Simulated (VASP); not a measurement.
# MgO (P6_3mc) in VASP: settings compared

The runs below take MgO through relaxation of cell and atoms, with PBEsol, LDA, PBE, PBE+D3(BJ).

All numbers are computed with VASP 6.6.1; they aren't measurements. Logs are shortened: lines on timing, memory, paths and dates and some standing lists are left out, and cuts for length are marked.

## Step 1: The structure

Symmetry: P6_3mc, No. 186, hexagonal system. The conventional cell has a = 3.308 Å, b = 3.308 Å, c = 4.983 Å, α = 90.00°, β = 90.00°, γ = 120.00°. Around Mg (site symmetry 3m) lie 4 O at 1.97 to 1.99 Å. O (site symmetry 3m) has 4 Mg at 1.97 to 1.99 Å as nearest neighbours.

Measurements of this composition are mostly on another form, of space group No. 225.

## Step 2: Relaxation of cell and atoms, PBEsol

INCAR

```
SYSTEM = MgO
PREC = Accurate
ENCUT = 600
EDIFF = 1E-7
ISMEAR = 0
SIGMA = 0.02
LREAL = .False.
LASPH = .True.
NELM = 60
ALGO = Normal
ISIF = 3
LWAVE = .False.
LCHARG = .False.
GGA = PS
IBRION = 2
NSW = 90
EDIFFG = -0.005
```

KPOINTS

```
Automatic mesh
0
Gamma
  9 9 6
  0 0 0
```

POSCAR

```
MgO
1.0
    3.3077869900      0.0000000000      0.0000000000
   -1.6538934900      2.8646275600      0.0000000000
    0.0000000000      0.0000000000      4.9828816700
Mg O
2 2
Direct
    0.3333333300      0.6666666700      0.0021597400
    0.6666666700      0.3333333300      0.5021597400
    0.3333333300      0.6666666700      0.4024402600
    0.6666666700      0.3333333300      0.9024402600
```

Potentials or basis: VASP PAW PBE potentials, release 64 (Mg, O).

Run with:

```bash
cat potpaw_PBE.64/Mg/POTCAR potpaw_PBE.64/O/POTCAR > POTCAR
mpirun -np 1 vasp_std > vasp.out
```

OUTCAR:

```text
SYSTEM = MgO
   PREC = Accurate
   ENCUT = 600
   EDIFF = 1E-7
   ISMEAR = 0
   LREAL = .False.
   LASPH = .True.
   NELM = 60
   ISIF = 3
   GGA = PS
   IBRION = 2
   NSW = 90
   EDIFFG = -0.005

 ion  position               nearest neighbor table
   1  0.333  0.667  0.002-   4 1.97   4 1.97   4 1.97   3 1.99   2 3.14   2 3.14   2 3.14   2 3.14
                             2 3.14   2 3.14
   2  0.667  0.333  0.502-   3 1.97   3 1.97   3 1.97   4 1.99   1 3.14   1 3.14   1 3.14   1 3.14
                             1 3.14   1 3.14
   3  0.333  0.667  0.402-   2 1.97   2 1.97   2 1.97   1 1.99
   4  0.667  0.333  0.902-   1 1.97   1 1.97   1 1.97   2 1.99

  LATTYP: Found a hexagonal cell.
 ALAT       =     3.3077869900
 C/A-ratio  =     1.5064094771

  Lattice vectors:

 A1 = (   3.3077869900,   0.0000000000,   0.0000000000)
 A2 = (  -1.6538934900,   2.8646275600,   0.0000000000)
 A3 = (   0.0000000000,   0.0000000000,   4.9828816700)

Analysis of symmetry for initial positions (statically):
=====================================================================
 Subroutine PRICEL returns:
 Original cell was already a primitive cell.

 Routine SETGRP: Setting up the symmetry group for a
 hexagonal supercell.

 Subroutine GETGRP returns: Found 12 space group operations
 (whereof  6 operations were pure point group operations)
 out of a pool of 24 trial point group operations.

The static configuration has the point symmetry C_3v.
 The point group associated with its full space group is C_6v.

Analysis of symmetry for dynamics (positions and initial velocities):
=====================================================================
 Subroutine PRICEL returns:
 Original cell was already a primitive cell.

 Routine SETGRP: Setting up the symmetry group for a
 hexagonal supercell.

 Subroutine GETGRP returns: Found 12 space group operations
 (whereof  6 operations were pure point group operations)
 out of a pool of 24 trial point group operations.

The dynamic configuration has the point symmetry C_3v.
 The point group associated with its full space group is C_6v.

 Subroutine INISYM returns: Found 12 space group operations
 (whereof  6 operations are pure point group operations),
 and found     1 'primitive' translations

----------------------------------------------------------------------------------------

                                     Primitive cell

  volume of cell :      47.2157

  direct lattice vectors                    reciprocal lattice vectors
     3.307786990  0.000000000  0.000000000     0.302316928  0.174542759  0.000000000
    -1.653893490  2.864627560  0.000000000     0.000000000  0.349085520  0.000000000
     0.000000000  0.000000000  4.982881670     0.000000000  0.000000000  0.200687086

  length of vectors
     3.307786990  3.307786984  4.982881670     0.349085519  0.349085520  0.200687086

  position of ions in fractional coordinates (direct lattice)
     0.333333330  0.666666670  0.002159740
     0.666666670  0.333333330  0.502159740
     0.333333330  0.666666670  0.402440260
     0.666666670  0.333333330  0.902440260

  ion indices of the primitive-cell ions
   primitive index   ion index
                 1           1
                 2           2
                 3           3
                 4           4

----------------------------------------------------------------------------------------

 KPOINTS: Automatic mesh

Automatic generation of k-mesh.
 Grid dimensions read from file:
 generate k-points for:    9    9    6

 Generating k-lattice:

  Cartesian coordinates                     Fractional coordinates (reciprocal lattice)
     0.033590770  0.019393640  0.000000000     0.111111111  0.000000000  0.000000000
     0.000000000  0.038787280  0.000000000     0.000000000  0.111111111  0.000000000
     0.000000000  0.000000000  0.033447848     0.000000000  0.000000000  0.166666667

  Length of vectors
     0.038787280  0.038787280  0.033447848

  Shift w.r.t. Gamma in fractional coordinates (k-lattice)
     0.000000000  0.000000000  0.000000000

 Subroutine IBZKPT returns following result:
 ===========================================

 Found     48 irreducible k-points:

 Following reciprocal coordinates:
            Coordinates               Weight
  0.000000  0.000000  0.000000      1.000000
  0.111111 -0.000000  0.000000      6.000000
  0.222222  0.000000  0.000000      6.000000
  0.333333  0.000000  0.000000      6.000000
  0.444444  0.000000  0.000000      6.000000
  0.111111  0.111111  0.000000      6.000000
[... 16 lines left out ...]
  0.333333  0.222222  0.166667     24.000000
  0.333333  0.333333  0.166667      4.000000
 [... further k-points ...]
   k-points           NKPTS =     48   k-points in BZ     NKDIM =     48   number of bands    NBANDS=     12
   number of dos      NEDOS =    301   number of ions     NIONS =      4
   total plane-waves  NPLWV =  31360
   dimension x,y,z NGX =    28 NGY =   28 NGZ =   40
   dimension x,y,z NGXF=    56 NGYF=   56 NGZF=   80
   ions per type =               2   2
   NGX,Y,Z   is equivalent  to a cutoff of  14.07, 14.07, 13.35 a.u.
   NGXF,Y,Z  is equivalent  to a cutoff of  28.15, 28.15, 26.69 a.u.
 SYSTEM =  MgO
   PREC   = accura    normal or accurate (medium, high low for compatibility)
   ISTART =      0    job   : 0-new  1-cont  2-samecut
   ICHARG =      2    charge: 1-file 2-atom 10-const
   ISPIN  =      1    spin polarized calculation?
   LNONCOLLINEAR =      F non collinear calculations
   LSORBIT =      F    spin-orbit coupling
   LASPH  =      T    aspherical Exc in radial PAW
   ENCUT  =  600.0 eV  44.10 Ry    6.64 a.u.   6.61  6.61  9.95*2*pi/ulx,y,z
   NELM   =     60;   NELMIN=  2; NELMDL= -5     # of ELM steps
   EDIFF  = 0.1E-06   stopping-criterion for ELM
   LREAL  =      F    real-space projection
   EDIFFG = -.5E-02   stopping-criterion for IOM
   NSW    =     90    number of steps for IOM
   IBRION =      2    ionic relax: 0-MD 1-quasi-New 2-CG
   NFREE  =      1    steps in history (QN), initial steepest desc. (CG)
   ISIF   =      3    stress and relaxation
   ISYM   =      2    0-nonsym 1-usesym 2-fastsym
   POTIM  = 0.5000    time-step for ionic-motion
   TEBEG  =    0.0;   TEEND  =   0.0 temperature during run
   PSTRESS=    0.0 pullay stress
   NELECT =      16.0000    total number of electrons
   NUPDOWN=      -1.0000    fix difference up-down
   EMIN   =  10.00;   EMAX   =-10.00  energy-range for DOS
   EFERMI =   0.00;   METHOD = LEGACY
   ISMEAR =     0;   SIGMA  =   0.02  broadening in eV -4-tet -1-fermi 0-gaus
   EFERMI_NEDOS =   21; number of points for ismear=-14 and -15
   IALGO  =     38    algorithm
   IMIX   =      4    mixing-type and parameters
     AMIX     =   0.40;   BMIX     =  1.00
     AMIX_MAG =   1.60;   BMIX_MAG =  1.00
  volume/ion in A,a.u.               =      11.80        79.66
  Fermi-wavevector in a.u.,A,eV,Ry     =   1.141351  2.156842 17.724080  1.302683
  Thomas-Fermi vector in A             =   2.278052
   LORBIT       =      0    0 simple, 1 ext, 2 COOP (PROOUT), +10 PAW based schemes
   GGA     = PS    functional components
   LHFCALC =     F    Hartree Fock is set to
   AEXX    =    0.0000 exact exchange contribution
   IVDW    =     0    specifies the selected vdW correction
   LEPSILON=     F    determine dielectric tensor
   LRPA    =     F    only Hartree local field effects (RPA)
 conjugate gradient relaxation of ions
 non-spin polarized calculation
 Gauss-broadening in eV      SIGMA  =   0.02
  energy-cutoff  :      600.00
  volume of cell :       47.22
 maximum number of plane-waves:      1604
 NGX is ok and might be reduce to    28
   NGX = 13   NGY = 13   NGZ = 19

--------------------------------------- Ionic step        1  -------------------------------------------

 number of electron      15.9999997 magnetization

 Free energy of the ion-electron system (eV)
  ---------------------------------------------------
  ext. energy  EPLUGINS =         0.00000000
  ---------------------------------------------------
  free energy    TOTEN  =       -24.55565485 eV

  energy without entropy =      -24.55565485  energy(sigma->0) =      -24.55565485

------------------------ aborting loop because EDIFF is reached ----------------------------------------

  FORCE on cell =-STRESS in cart. coord.  units (eV):
  Direction    XX          YY          ZZ          XY          YZ          ZX
  --------------------------------------------------------------------------------------
  -------------------------------------------------------------------------------------
  Total       -0.0308221     -0.0308221     -0.0150757     -0.0000000      0.0000000      0.0000000
  in kB       -1.0458909     -1.0458909     -0.5115650     -0.0000000      0.0000000      0.0000000
  external PRESSURE =      -0.8677823 kB  Pullay stress =       0.0000000 kB
[... 95 lines left out ...]
  FREE ENERGIE OF THE ION-ELECTRON SYSTEM (eV)
  ---------------------------------------------------
  free  energy   TOTEN  =       -24.5556791095 eV

  energy  without entropy=      -24.5556791095  energy(sigma->0) =      -24.55567911

[... ionic steps 4 to 7 ...]

--------------------------------------- Ionic step        8  -------------------------------------------

 number of electron      15.9999996 magnetization

------------------------ aborting loop because EDIFF is reached ----------------------------------------
[... 71 lines left out ...]
--------------------------------------- Ionic step       10  -------------------------------------------

 number of electron      15.9999996 magnetization

 Free energy of the ion-electron system (eV)
  ---------------------------------------------------
  ext. energy  EPLUGINS =         0.00000000
  ---------------------------------------------------
  free energy    TOTEN  =       -24.55582461 eV

  energy without entropy =      -24.55582461  energy(sigma->0) =      -24.55582461

 E-fermi :   1.1276     XC(G=0):  -9.9751

 val. band max:        0.9955401406   @ k =   0.0000   0.0000   0.0000
 cond. band min:       4.3674649057   @ k =   0.0000   0.0000   0.0000
 fundamental gap:      3.3719247651
 Fermi energy:         1.1275726379

 k-point     1 :       0.0000    0.0000    0.0000
  band No.  band energies     occupation
      1     -15.1698      2.00000
      2     -14.3528      2.00000
      3      -2.3199      2.00000
      4       0.2516      2.00000
      5       0.2516      2.00000
      6       0.5833      2.00000
      7       0.5833      2.00000
      8       0.9955      2.00000
      9       4.3675      0.00000
     10       9.4102      0.00000
     11      11.1887      0.00000
     12      15.0309      0.00000
[... 331 lines left out ...]
 k-point    24 :       0.3333    0.3333    0.1667
  band No.  band energies     occupation
      1     -14.3340      2.00000
      2     -14.3340      2.00000
      3      -1.7124      2.00000
      4      -1.2103      2.00000
      5      -1.2103      2.00000
      6      -0.4321      2.00000
      7       0.0803      2.00000
      8       0.0803      2.00000
      9       9.1939      0.00000
     10       9.2312      0.00000
     11      10.9869      0.00000
     12      10.9869      0.00000

 [... further k-points ...]

------------------------ aborting loop because EDIFF is reached ----------------------------------------

  FORCE on cell =-STRESS in cart. coord.  units (eV):
  Direction    XX          YY          ZZ          XY          YZ          ZX
  --------------------------------------------------------------------------------------
  -------------------------------------------------------------------------------------
  Total       -0.0014192     -0.0014192     -0.0015429     -0.0000000      0.0000000      0.0000000
  in kB       -0.0481208     -0.0481208     -0.0523153     -0.0000000      0.0000000      0.0000000
  external PRESSURE =      -0.0495190 kB  Pullay stress =       0.0000000 kB
[... 19 lines left out ...]
  FREE ENERGIE OF THE ION-ELECTRON SYSTEM (eV)
  ---------------------------------------------------
  free  energy   TOTEN  =       -24.5558246069 eV

  energy  without entropy=      -24.5558246069  energy(sigma->0) =      -24.55582461

 reached required accuracy - stopping structural energy minimisation
```

Run time: 72 s. Hardware: 1 thread of Intel Xeon 6975P-C (Granite Rapids), shared host; peak memory 0.2 GiB.

What came out:

* Free energy: -24.5558 eV
* Relaxed volume: 11.81 Å³/atom
* Relaxed cell: a = 3.300 Å, b = 3.300 Å, c = 5.009 Å, α = 90.00°, β = 90.00°, γ = 120.00°
* Space group after relaxing (to 0.05 Å): P6_3mc (No. 186)
* Energy gained by relaxing: 0.0 meV/atom
* Ionic steps: 10
* Pressure after relaxing: 0.0 GPa
* Band gap on the k mesh: 3.37 eV, direct

Step by step:
```csv
step,energy change (eV),largest force (eV/Å),pressure (GPa),volume (Å³)
1,0.0000,0.0099,-0.09,47.22
2,0.0000,0.0047,0.03,47.17
3,0.0000,0.0043,0.05,47.17
4,0.0000,0.0038,0.04,47.17
5,-0.0001,0.0021,0.03,47.19
6,-0.0001,0.0016,0.01,47.22
7,-0.0001,0.0105,-0.03,47.29
8,-0.0002,0.0050,0.00,47.25
9,-0.0001,0.0204,-0.02,47.26
10,-0.0002,0.0005,0.00,47.25
```

Final structure:
```
CELL_PARAMETERS angstrom
3.30049 0.00000 0.00000
-1.65025 2.85831 0.00000
0.00000 0.00000 5.00863
ATOMIC_POSITIONS crystal
Mg 0.33333 0.66667 0.00346
Mg 0.66667 0.33333 0.50346
O 0.33333 0.66667 0.40114
O 0.66667 0.33333 0.90114
```

Levels at points of the mesh, in eV from the valence-band top:
| k point | band 4 | band 5 | band 6 | band 7 | band 8 | band 9 | band 10 | band 11 | band 12 |
| --- | --- | --- | --- | --- | --- | --- | --- | --- | --- |
| (0.00, 0.00, 0.00) | -0.74 | -0.74 | -0.41 | -0.41 | 0.00 | 3.37 | 8.41 | 10.19 | 14.04 |
| (0.00, 0.00, 0.50) | -2.05 | -0.58 | -0.58 | -0.58 | -0.58 | 5.89 | 5.89 | 13.07 | 13.07 |

Caveat: the PAW data sets were made with another functional, which shifts forces and pressure a little; an odd mesh through Γ misses points on the zone boundary, where band edges often lie.

(Part 1 of 2 ends here.)
